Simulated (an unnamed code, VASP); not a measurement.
# Cross-check of TiO2 between VASP and the unnamed code

One calculation is typed for both programs; each brings its own data sets. How far apart do they land? The cell is taken from a series of runs on this material, whose earlier steps may have relaxed, scaled, displaced or heated it; both programs get it as it stands.

Method: plane waves, with VASP 6.6.1 beside it; PBE, in the unnamed code.

## (1) Starting point

The cell holds 3 atoms: 1 Ti and 2 O. Its edges and angles: a = 2.997 Å, b = 2.911 Å, c = 28.700 Å, α = 90.0°, β = 90.0°, γ = 121.0°. Vacuum lies along c.

Structure file:

```cif
data_structure
_symmetry_space_group_name_H-M 'P 1'
_symmetry_Int_Tables_number 1
_cell_length_a 2.9969
_cell_length_b 2.9109
_cell_length_c 28.7000
_cell_angle_alpha 90.000
_cell_angle_beta 90.000
_cell_angle_gamma 120.982
_cell_volume 214.65
loop_
_atom_site_label
_atom_site_type_symbol
_atom_site_fract_x
_atom_site_fract_y
_atom_site_fract_z
_atom_site_occupancy
Ti1 Ti 0.33421 0.66842 0.34843 1
O2 O 0.66623 0.33246 0.38745 1
O3 O 0.66623 0.33246 0.30941 1
```

## (2) VASP: zone-centre phonons, PBE, pair 1

Second derivatives magnify differences that forces hide, and they need a tight electronic threshold.

Lines of VASP's logs that name or quote its potential files are left out.

File INCAR:

```
SYSTEM = TiO2
PREC = Accurate
ENCUT = 600
EDIFF = 1E-08
NELM = 120
ISMEAR = 0
SIGMA = 0.01
LREAL = .FALSE.
ALGO = Normal
GGA = PE
NBANDS = 18
LASPH = .TRUE.
LORBIT = 11
LWAVE = .FALSE.
LCHARG = .FALSE.
ISIF = 2
LDIPOL = .TRUE.
IDIPOL = 3
DIPOL = 0.5 0.5 0.348
LVHAR = .TRUE.
IBRION = 8
GGA_COMPAT = .FALSE.
EFERMI = MIDGAP
NELMDL = -8
KPAR = 2
```

File POSCAR:

```
TiO2
1.0
    2.9969163761      0.0000000000      0.0000000000
   -1.4984581880      2.4955824180      0.0000000000
    0.0000000000      0.0000000000     28.7000000000
Ti O
1 2
Direct
    0.3342094061      0.6684188122      0.3484320557
    0.6662286302      0.3324572605      0.3874546568
    0.6662286302      0.3324572605      0.3094094546
```

File KPOINTS:

```
Automatic mesh
0
Gamma
12 12 1
0 0 0
```

PAW data sets: Ti_sv and O (PBE family, release 64).

The run is started by

```
> mpirun -np 2 vasp_std
```

Numbers of over 12 decimals in the logs are rounded to 6 here.

The log of the run:

```text
[banner, memory and clock lines left out]
running    2 mpi-ranks, on    1 nodes
 distrk:  each k-point on    1 cores,    2 groups
 distr:  one band on    1 cores,    1 groups

 POSCAR found type information on POSCAR TiO
 POSCAR found :  2 types and       3 ions
 LDA part: xc-table for (Slater+PW92), standard interpolation
 POSCAR, INCAR and KPOINTS ok, starting setup
 FFT: planning ... GRIDC
 FFT: planning ... GRID_SOFT
 FFT: planning ... GRID
 WAVECAR not read
 entering main loop
       N       E                     dE             d eps       ncg     rms          rms(c)
DAV:   1     0.237015071547E+03    0.23702E+03   -0.12322E+04  1900   0.118E+03
DAV:   2     0.547501682866E+01   -0.23154E+03   -0.22360E+03  2106   0.300E+02
DAV:   3    -0.320322276213E+02   -0.37507E+02   -0.37337E+02  2372   0.124E+02
DAV:   4    -0.335369549534E+02   -0.15047E+01   -0.15022E+01  2204   0.244E+01
DAV:   5    -0.336308149347E+02   -0.93860E-01   -0.93835E-01  2264   0.453E+00
DAV:   6    -0.336323025897E+02   -0.14877E-02   -0.14876E-02  2124   0.648E-01
DAV:   7    -0.336323463246E+02   -0.43735E-04   -0.43734E-04  2344   0.946E-02
DAV:   8    -0.336323466630E+02   -0.33844E-06   -0.33843E-06  2154   0.984E-03    0.205E+01
DAV:   9    -0.277202148724E+02    0.59121E+01   -0.69770E+01  1918   0.791E+01    0.203E+01
DAV:  10    -0.266447748610E+02    0.10754E+01   -0.60672E+01  1878   0.599E+01    0.974E+00
DAV:  11    -0.252334312350E+02    0.14113E+01   -0.29722E+00  1770   0.198E+01    0.346E+00
DAV:  12    -0.250918875289E+02    0.14154E+00   -0.88693E-01  2246   0.790E+00    0.152E+00
DAV:  13    -0.250990869757E+02   -0.71994E-02   -0.96155E-02  1830   0.290E+00    0.544E-01
DAV:  14    -0.250989036932E+02    0.18328E-03   -0.10813E-02  1900   0.804E-01    0.609E-01
[...]
DAV:  24    -0.250938430896E+02   -0.84506E-05   -0.49261E-07  1812   0.406E-03    0.360E-04
DAV:  25    -0.250938458852E+02   -0.27956E-05   -0.15020E-07  2054   0.262E-03    0.808E-04
DAV:  26    -0.250938473847E+02   -0.14995E-05   -0.13839E-07  1736   0.321E-03    0.415E-04
DAV:  27    -0.250938480637E+02   -0.67900E-06   -0.35926E-08  1644   0.166E-03    0.184E-04
DAV:  28    -0.250938482416E+02   -0.17796E-06   -0.41091E-09  1294   0.548E-04    0.513E-05
DAV:  29    -0.250938483268E+02   -0.85210E-07   -0.71094E-10  1130   0.255E-04    0.544E-05
DAV:  30    -0.250938483465E+02   -0.19726E-07   -0.28860E-11  1022   0.154E-04    0.159E-05
DAV:  31    -0.250938483540E+02   -0.74465E-08    0.13179E-10   998   0.631E-05
   1 F= -.25093848E+02 E0= -.25093848E+02  d E =0.000000E+00
 Linear response reoptimize wavefunctions to high precision
DAV:   1    -0.250938483617E+02   -0.77407E-08    0.14106E-10  1112   0.498E-05
DAV:   2    -0.250938483617E+02    0.14552E-10    0.20934E-10  1006   0.186E-05
 Linear response DOF=           6
 Linear response progress:
  Degree of freedom:   1/  6
       N       E                     dE             d eps       ncg     rms          rms(c)
RMM:   1    -0.710127191236E+00   -0.71013E+00    0.68111E+00  2755   0.124E+02
RMM:   2    -0.687866758874E+00    0.22260E-01   -0.14418E-01  4378   0.348E+00    0.264E-01
RMM:   3    -0.684929998978E+00    0.29368E-02   -0.22612E-02  5087   0.925E-01    0.144E-01
RMM:   4    -0.683976787567E+00    0.95321E-03   -0.13534E-02  5453   0.474E-01    0.271E-02
RMM:   5    -0.684823864178E+00   -0.84708E-03   -0.23039E-03  5813   0.182E-01    0.240E-02
RMM:   6    -0.685756614763E+00   -0.93275E-03   -0.24009E-04  5411   0.707E-02    0.890E-03
RMM:   7    -0.686021942145E+00   -0.26533E-03   -0.73711E-05  5634   0.376E-02    0.363E-03
RMM:   8    -0.685972352491E+00    0.49590E-04   -0.14929E-05  5844   0.177E-02    0.898E-04
RMM:   9    -0.685920116694E+00    0.52236E-04   -0.31112E-06  5863   0.967E-03    0.171E-03
RMM:  10    -0.685967683598E+00   -0.47567E-04   -0.15799E-06  5547   0.574E-03    0.588E-04
RMM:  11    -0.685989655297E+00   -0.21972E-04   -0.92909E-07  5891   0.355E-03    0.633E-05
RMM:  12    -0.685995773804E+00   -0.61185E-05   -0.53199E-07  6245   0.221E-03    0.123E-04
RMM:  13    -0.685995210852E+00    0.56295E-06   -0.97671E-07  6346   0.143E-03    0.710E-05
[...]
RMM:  14    -0.654241862578E+00   -0.22641E-05   -0.12098E-06  3507   0.822E-04    0.174E-05
RMM:  15    -0.654242657423E+00   -0.79485E-06   -0.42032E-07  3548   0.535E-04    0.139E-05
RMM:  16    -0.654244017267E+00   -0.13598E-05   -0.35782E-07  3327   0.396E-04    0.431E-05
RMM:  17    -0.654242933073E+00    0.10842E-05   -0.17855E-07  3369   0.285E-04    0.806E-06
RMM:  18    -0.654242788671E+00    0.14440E-06   -0.11906E-07  3428   0.211E-04    0.271E-06
RMM:  19    -0.654242783555E+00    0.51158E-08   -0.80598E-08  3629   0.153E-04    0.433E-06
 first order change of Fermi-energy  -0.55623E+00
 force on displaced ion       1 direction 2 :  -0.000 -10.523  -0.000
 Linear response progress:
  Degree of freedom:   3/  6
       N       E                     dE             d eps       ncg     rms          rms(c)
RMM:   1    -0.956852522341E+00   -0.95685E+00    0.22415E+00  1596   0.125E+02
RMM:   2    -0.978394651964E+00   -0.21542E-01   -0.13706E-01  2509   0.308E+00    0.748E-01
RMM:   3    -0.977632675908E+00    0.76198E-03   -0.84504E-02  2611   0.185E+00    0.128E+00
[...]
RMM:  28    -0.952431852489E+00   -0.36412E-08    0.15966E-08  2644   0.385E-06    0.103E-07
 first order change of Fermi-energy   0.12368E+00
 force on displaced ion       1 direction 3 :  -0.000  -0.016 -58.503
 Linear response progress:
  Degree of freedom:   4/  6
       N       E                     dE             d eps       ncg     rms          rms(c)
RMM:   1    -0.366099875901E+00   -0.36610E+00    0.17219E-01  5919   0.375E+00
RMM:   2    -0.354409295295E+00    0.11691E-01   -0.12886E-02  4995   0.904E-01    0.188E-01
RMM:   3    -0.356244463560E+00   -0.18352E-02   -0.29726E-03  5848   0.306E-01    0.100E-01
RMM:   4    -0.358129642112E+00   -0.18852E-02   -0.86552E-04  5744   0.191E-01    0.243E-02
RMM:   5    -0.358395334298E+00   -0.26569E-03   -0.38660E-04  6538   0.875E-02    0.595E-03
RMM:   6    -0.358388330433E+00    0.70039E-05   -0.70317E-05  6648   0.392E-02    0.406E-03
RMM:   7    -0.358378426112E+00    0.99043E-05   -0.32496E-05  6571   0.196E-02    0.313E-03
RMM:   8    -0.358373035365E+00    0.53907E-05   -0.32174E-05  6418   0.112E-02    0.878E-04
RMM:   9    -0.358379548689E+00   -0.65133E-05   -0.15353E-05  6665   0.608E-03    0.307E-04
RMM:  10    -0.358382092162E+00   -0.25435E-05   -0.30735E-06  6775   0.335E-03    0.124E-04
RMM:  11    -0.358382422106E+00   -0.32994E-06   -0.40410E-06  6697   0.188E-03    0.940E-05
RMM:  12    -0.358382176605E+00    0.24550E-06   -0.17200E-06  6802   0.109E-03    0.475E-05
RMM:  13    -0.358381790076E+00    0.38653E-06   -0.13683E-06  6732   0.625E-04    0.198E-05
RMM:  14    -0.358381856605E+00   -0.66529E-07   -0.59319E-07  6839   0.361E-04    0.215E-05
RMM:  15    -0.358381815096E+00    0.41509E-07   -0.31246E-07  6679   0.214E-04    0.383E-06
RMM:  16    -0.358381810089E+00    0.50070E-08   -0.24114E-07  6911   0.123E-04    0.227E-06
RMM:  17    -0.358381812063E+00   -0.19739E-08   -0.10857E-07  6722   0.715E-05    0.637E-06
RMM:  18    -0.358381810488E+00    0.15748E-08   -0.40720E-08  6687   0.416E-05    0.590E-06
 first order change of Fermi-energy  -0.26977E-04
 force on displaced ion       2 direction 1 :   0.714   0.080  -0.003
 Linear response progress:
  Degree of freedom:   5/  6
       N       E                     dE             d eps       ncg     rms          rms(c)
RMM:   1    -0.367181484830E+00   -0.36718E+00    0.15524E-01  3439   0.381E+00
RMM:   2    -0.353796381943E+00    0.13385E-01   -0.14025E-02  2915   0.941E-01    0.195E-01
RMM:   3    -0.355677544118E+00   -0.18812E-02   -0.31941E-03  3372   0.312E-01    0.106E-01
RMM:   4    -0.357610263175E+00   -0.19327E-02   -0.98285E-04  3347   0.198E-01    0.382E-02
RMM:   5    -0.357798446326E+00   -0.18818E-03   -0.36870E-04  3574   0.102E-01    0.245E-02
RMM:   6    -0.357928035372E+00   -0.12959E-03   -0.11332E-04  3602   0.577E-02    0.583E-03
RMM:   7    -0.357887052849E+00    0.40983E-04   -0.40654E-05  3794   0.302E-02    0.302E-03
RMM:   8    -0.357883086837E+00    0.39660E-05   -0.14115E-05  3760   0.158E-02    0.177E-03
RMM:   9    -0.357901347132E+00   -0.18260E-04   -0.65182E-06  3753   0.887E-03    0.579E-04
RMM:  10    -0.357900211849E+00    0.11353E-05   -0.18572E-07  3847   0.482E-03    0.239E-04
RMM:  11    -0.357900110591E+00    0.10126E-06   -0.14122E-06  3932   0.269E-03    0.118E-04
RMM:  12    -0.357899362685E+00    0.74791E-06   -0.11922E-06  3844   0.154E-03    0.418E-05
RMM:  13    -0.357898879763E+00    0.48292E-06   -0.54900E-07  3898   0.880E-04    0.493E-05
RMM:  14    -0.357899000619E+00   -0.12086E-06   -0.12405E-07  3811   0.517E-04    0.216E-05
RMM:  15    -0.357899047500E+00   -0.46881E-07   -0.91420E-08  3935   0.295E-04    0.105E-05
RMM:  16    -0.357899033789E+00    0.13711E-07    0.11928E-07  3858   0.171E-04    0.899E-06
RMM:  17    -0.357899013238E+00    0.20551E-07    0.21437E-08  3567   0.114E-04    0.910E-06
RMM:  18    -0.357899023521E+00   -0.10283E-07   -0.20933E-09  3920   0.654E-05    0.471E-06
RMM:  19    -0.357899017420E+00    0.61007E-08    0.28628E-08  3804   0.377E-05    0.175E-06
 first order change of Fermi-energy   0.27916E+00
 force on displaced ion       2 direction 2 :   0.000   0.732  -0.845
 Linear response progress:
  Degree of freedom:   6/  6
       N       E                     dE             d eps       ncg     rms          rms(c)
RMM:   1    -0.445630060023E+00   -0.44563E+00   -0.41380E-02  3422   0.489E+00
RMM:   2    -0.395901845743E+00    0.49728E-01   -0.23196E-02  2988   0.110E+00    0.426E-01
RMM:   3    -0.398409337074E+00   -0.25075E-02   -0.15251E-02  2897   0.724E-01    0.480E-01
[... 3 lines left out ...]
RMM:   7    -0.395736966753E+00   -0.51642E-06   -0.56483E-05  3423   0.435E-02    0.878E-03
RMM:   8    -0.395755988909E+00   -0.19022E-04   -0.15397E-05  3720   0.229E-02    0.935E-03
RMM:   9    -0.395793242309E+00   -0.37253E-04   -0.10079E-05  3299   0.195E-02    0.335E-03
RMM:  10    -0.395800395906E+00   -0.71536E-05   -0.52550E-06  3423   0.820E-03    0.979E-04
RMM:  11    -0.395817347987E+00   -0.16952E-04    0.22300E-07  3425   0.533E-03    0.765E-04
RMM:  12    -0.395823883181E+00   -0.65352E-05   -0.38258E-06  3626   0.354E-03    0.331E-04
RMM:  13    -0.395826684811E+00   -0.28016E-05    0.10280E-06  3657   0.213E-03    0.150E-04
RMM:  14    -0.395826327399E+00    0.35741E-06    0.36413E-07  3689   0.127E-03    0.122E-04
RMM:  15    -0.395823537746E+00    0.27897E-05    0.42800E-09  3588   0.782E-04    0.701E-05
RMM:  16    -0.395820189648E+00    0.33481E-05   -0.42528E-07  3561   0.568E-04    0.843E-05
RMM:  17    -0.395819013744E+00    0.11759E-05    0.16688E-07  3730   0.308E-04    0.241E-05
RMM:  18    -0.395817642173E+00    0.13716E-05   -0.28313E-07  3577   0.196E-04    0.172E-05
RMM:  19    -0.395816990198E+00    0.65197E-06   -0.57268E-08  3665   0.129E-04    0.110E-05
RMM:  20    -0.395816705367E+00    0.28483E-06   -0.46146E-08  3610   0.848E-05    0.505E-06
RMM:  21    -0.395816635517E+00    0.69850E-07    0.81760E-08  3707   0.500E-05    0.404E-06
RMM:  22    -0.395816667645E+00   -0.32128E-07   -0.27111E-08  3384   0.363E-05    0.248E-06
RMM:  23    -0.395816677199E+00   -0.95536E-08    0.46267E-09  3713   0.215E-05    0.520E-07
 first order change of Fermi-energy  -0.21042E+01
 force on displaced ion       2 direction 3 :  -0.000  -0.936 -11.906
 Linear response finished
```

Hardware: 2 MPI ranks of AMD EPYC 7R43 (Zen 3), shared host.

OUTCAR, selected parts (step 2):

```text
ion  position               nearest neighbor table
   1  0.334  0.668  0.348-   2 2.00   3 2.00   2 2.05   3 2.05   2 2.05   3 2.05
   2  0.666  0.332  0.387-   1 2.00   1 2.05   1 2.05
   3  0.666  0.332  0.309-   1 2.00   1 2.05   1 2.05

  LATTYP: Found a base centered orthorhombic cell.
 ALAT       =     2.9969163761
 B/A-ratio  =     1.6654334688
 C/A-ratio  =     9.5765101185

 Subroutine GETGRP returns: Found  4 space group operations
 (whereof  2 operations were pure point group operations)

The static configuration has the point symmetry C_1h.
 The point group associated with its full space group is C_2v.

 Found     43 irreducible k-points:

   k-points           NKPTS =     43   k-points in BZ     NKDIM =     43   number of bands    NBANDS=     18

   dimension x,y,z NGX =    24 NGY =   24 NGZ =  240
   dimension x,y,z NGXF=    48 NGYF=   48 NGZF=  480

   ENCUT  =  600.0 eV  44.10 Ry    6.64 a.u.   5.99  5.81 57.32*2*pi/ulx,y,z

   NELECT =      24.0000    total number of electrons

 k-points in reciprocal lattice and weights: Automatic mesh
   0.00000000  0.00000000  0.00000000       0.007
   0.08333333 -0.00000000  0.00000000       0.028
   0.16666667  0.00000000  0.00000000       0.028
   0.25000000 -0.00000000  0.00000000       0.028
   0.33333333  0.00000000  0.00000000       0.028
   0.41666667  0.00000000  0.00000000       0.028
   0.50000000 -0.00000000  0.00000000       0.014
   0.00000000  0.08333333  0.00000000       0.014
   0.08333333  0.08333333  0.00000000       0.028
[...]
0.16666667  0.41666667  0.00000000       0.014
   0.00000000  0.50000000  0.00000000       0.007

 dipolmoment           0.000000      0.000000      0.000000 electrons x Angstroem

 average (electrostatic) potential at core
       1 -87.5451       2 -80.6022       3 -80.6022

  Total       -2.6757655     -1.1901580      0.0600688     -0.0000000      0.0000000      0.0000000
  in kB      -19.9723968     -8.8835546      0.4483642     -0.0000000      0.0000000      0.0000000
  external PRESSURE =      -9.4691957 kB  Pullay stress =       0.0000000 kB

  energy-cutoff  :      600.00
  volume of cell :      214.65
      direct lattice vectors                 reciprocal lattice vectors
     2.996916376  0.000000000  0.000000000     0.333676311  0.200354032  0.000000000
    -1.498458188  2.495582418  0.000000000     0.000000000  0.400708064  0.000000000
     0.000000000  0.000000000 28.700000000     0.000000000  0.000000000  0.034843206

 POSITION                                       TOTAL-FORCE (eV/Angst)
 -----------------------------------------------------------------------------------
      0.00000      1.66809     10.00000        -0.000000     -0.018518      0.000000
      1.49846      0.82967     11.11995         0.000000      0.009259      0.062905
      1.49846      0.82967      8.88005         0.000000      0.009259     -0.062905
 -----------------------------------------------------------------------------------
    total drift:                                0.000001     -0.000303      0.000020

 Eigenvectors and eigenvalues of the dynamical matrix
 ----------------------------------------------------

   1 f  =   21.401451 THz   134.469282 2PiTHz  713.875564 cm-1    88.509250 meV
             X         Y         Z           dx          dy          dz
      0.000000  1.668094 10.000000    -0.000000   -0.029729   -0.000000
      1.498458  0.829674 11.119949     0.000000    0.025909    0.706319
      1.498458  0.829674  8.880051     0.000000    0.025909   -0.706319

   2 f  =   18.612248 THz   116.944206 2PiTHz  620.837780 cm-1    76.974040 meV
             X         Y         Z           dx          dy          dz
      0.000000  1.668094 10.000000    -0.000000   -0.000000   -0.949463
      1.498458  0.829674 11.119949     0.000000    0.020055    0.221038
      1.498458  0.829674  8.880051    -0.000000   -0.020055    0.221038

   3 f  =   11.549324 THz    72.566542 2PiTHz  385.243976 cm-1    47.764144 meV
             X         Y         Z           dx          dy          dz
      0.000000  1.668094 10.000000     0.000000    0.632179   -0.000000
      1.498458  0.829674 11.119949    -0.000000   -0.546866    0.033364
      1.498458  0.829674  8.880051    -0.000000   -0.546866   -0.033364

   4 f  =   11.155349 THz    70.091126 2PiTHz  372.102394 cm-1    46.134796 meV
             X         Y         Z           dx          dy          dz
      0.000000  1.668094 10.000000     0.633111   -0.000000    0.000000
      1.498458  0.829674 11.119949    -0.547344    0.000000   -0.000000
      1.498458  0.829674  8.880051    -0.547344    0.000000    0.000000

   5 f/i=    0.002606 THz     0.016374 2PiTHz    0.086926 cm-1     0.010777 meV
             X         Y         Z           dx          dy          dz
      0.000000  1.668094 10.000000     0.774061   -0.000000   -0.000000
      1.498458  0.829674 11.119949     0.447677   -0.000000    0.000000
      1.498458  0.829674  8.880051     0.447677   -0.000000   -0.000000

   6 f/i=    0.003801 THz     0.023885 2PiTHz    0.126803 cm-1     0.015722 meV
             X         Y         Z           dx          dy          dz
      0.000000  1.668094 10.000000    -0.000000   -0.774252    0.000000
      1.498458  0.829674 11.119949    -0.000000   -0.447512    0.000121
      1.498458  0.829674  8.880051    -0.000000   -0.447512   -0.000121

   7 f/i=    9.816521 THz    61.679021 2PiTHz  327.443896 cm-1    40.597851 meV
             X         Y         Z           dx          dy          dz
      0.000000  1.668094 10.000000     0.000000   -0.000000    0.000000
      1.498458  0.829674 11.119949    -0.707107    0.000000    0.000000
      1.498458  0.829674  8.880051     0.707107   -0.000000    0.000000

   8 f/i=    9.983450 THz    62.727867 2PiTHz  333.012051 cm-1    41.288214 meV
             X         Y         Z           dx          dy          dz
      0.000000  1.668094 10.000000     0.000000   -0.000000   -0.112592
      1.498458  0.829674 11.119949    -0.000000   -0.679109   -0.180201
      1.498458  0.829674  8.880051     0.000000    0.679109   -0.180201

   9 f/i=   12.017930 THz    75.510878 2PiTHz  400.874979 cm-1    49.702141 meV
             X         Y         Z           dx          dy          dz
      0.000000  1.668094 10.000000     0.000000    0.000000    0.292989
      1.498458  0.829674 11.119949    -0.000000   -0.195981    0.647047
      1.498458  0.829674  8.880051     0.000000    0.195981    0.647047

 ELASTIC MODULI CONTR FROM IONIC RELAXATION (kBar)
 Direction    XX          YY          ZZ          XY          YZ          ZX
 --------------------------------------------------------------------------------
 XX         -18.0251    -18.3322    -88.1685     -0.0000      0.0000     -0.0000
 YY         -18.3322    -18.9981    -96.8708     -0.0000      0.0000     -0.0000
 ZZ         -88.1685    -96.8708   -577.8810     -0.0000     -0.0000     -0.0000
 XY          -0.0000     -0.0000     -0.0000     -7.0080      0.0000     -0.0000
 YZ           0.0000     -0.0000     -0.0000      0.0000     -0.3141     -0.0000
 ZX          -0.0000     -0.0000     -0.0000     -0.0000     -0.0000      0.0000
 --------------------------------------------------------------------------------

 vacuum level on the upper side and lower side of the slab         1.937         1.937
```

This run has no spin polarisation, so a moment on Ti, if there is one, isn't seen.

## Rerun: the dipole correction in a response run

The input of VASP's phonon run in step 2 combines linear response (IBRION = 8) with the dipole correction (LDIPOL). VASP doesn't warn of that, but in this version the combination can spoil the modes that move atoms along the normal. The modes show it: a free slab can be moved in any direction at no cost, so three of them must be zero, yet only two lie within 10 cm⁻¹ of zero.

The rerun leaves the dipole correction out. Changes to INCAR:

```diff
-LDIPOL = .TRUE.
-IDIPOL = 3
-DIPOL = 0.5 0.5 0.348
-LVHAR = .TRUE.
-KPAR = 2
+KPAR = 16
```

KPAR shares the k points among the ranks. The runs side by side:

| run | LDIPOL |
| --- | --- |
| first run | on |
| rerun | off |
| finite displacements | on |

The modes in cm⁻¹, with imaginary ones negative and each column sorted, so that a row need not be the same vibration throughout:

| no. | first run | rerun | finite displacements |
| --- | --- | --- | --- |
| 1 | -400.9 | -339.2 | -338.5 |
| 2 | -333.0 | -327.4 | -328.0 |
| 3 | -327.4 | -0.1 | -0.1 |
| 4 | -0.1 | 0.0 | -0.1 |
| 5 | -0.1 | 0.1 | 0.0 |
| 6 | 372.1 | 372.0 | 372.0 |
| 7 | 385.2 | 385.2 | 385.5 |
| 8 | 620.8 | 568.5 | 571.0 |
| 9 | 713.9 | 713.2 | 713.2 |

Finite displacements (IBRION = 6) are an independent check, and do work with the dipole correction. Row by row, the rerun and that check differ by at most 2.5 cm⁻¹. The first run was on 2 MPI ranks of AMD EPYC 7R43 (Zen 3), shared host. The new runs used another build of VASP 6.6.1, on 16 MPI ranks of AMD EPYC (Zen 3) in a virtual machine, shared host.

Row by row, the first run and the rerun differ most at no. 1 (-400.9 against -339.2 cm⁻¹), no. 3 (-327.4 against -0.1 cm⁻¹) and no. 8 (620.8 against 568.5 cm⁻¹). The new values replace the first ones. The other numbers above are still those of the first settings.

[end of part 1 of 2]

[Lines on the potential files, build, host, timing and source positions are cut from VASP's logs without a mark.]

[Logs are printed without paths, hosts, clocks, repeated set-up lines and the standing remarks that a program may print on its own settings, such as how far it seeks lower states.]

[Hosts, paths, dates, database ids (printed as entryN), source tags and the programs' standing remarks are cut or masked in the printed files.]

[VASP runs that did not converge can be left out without a line of their own.]
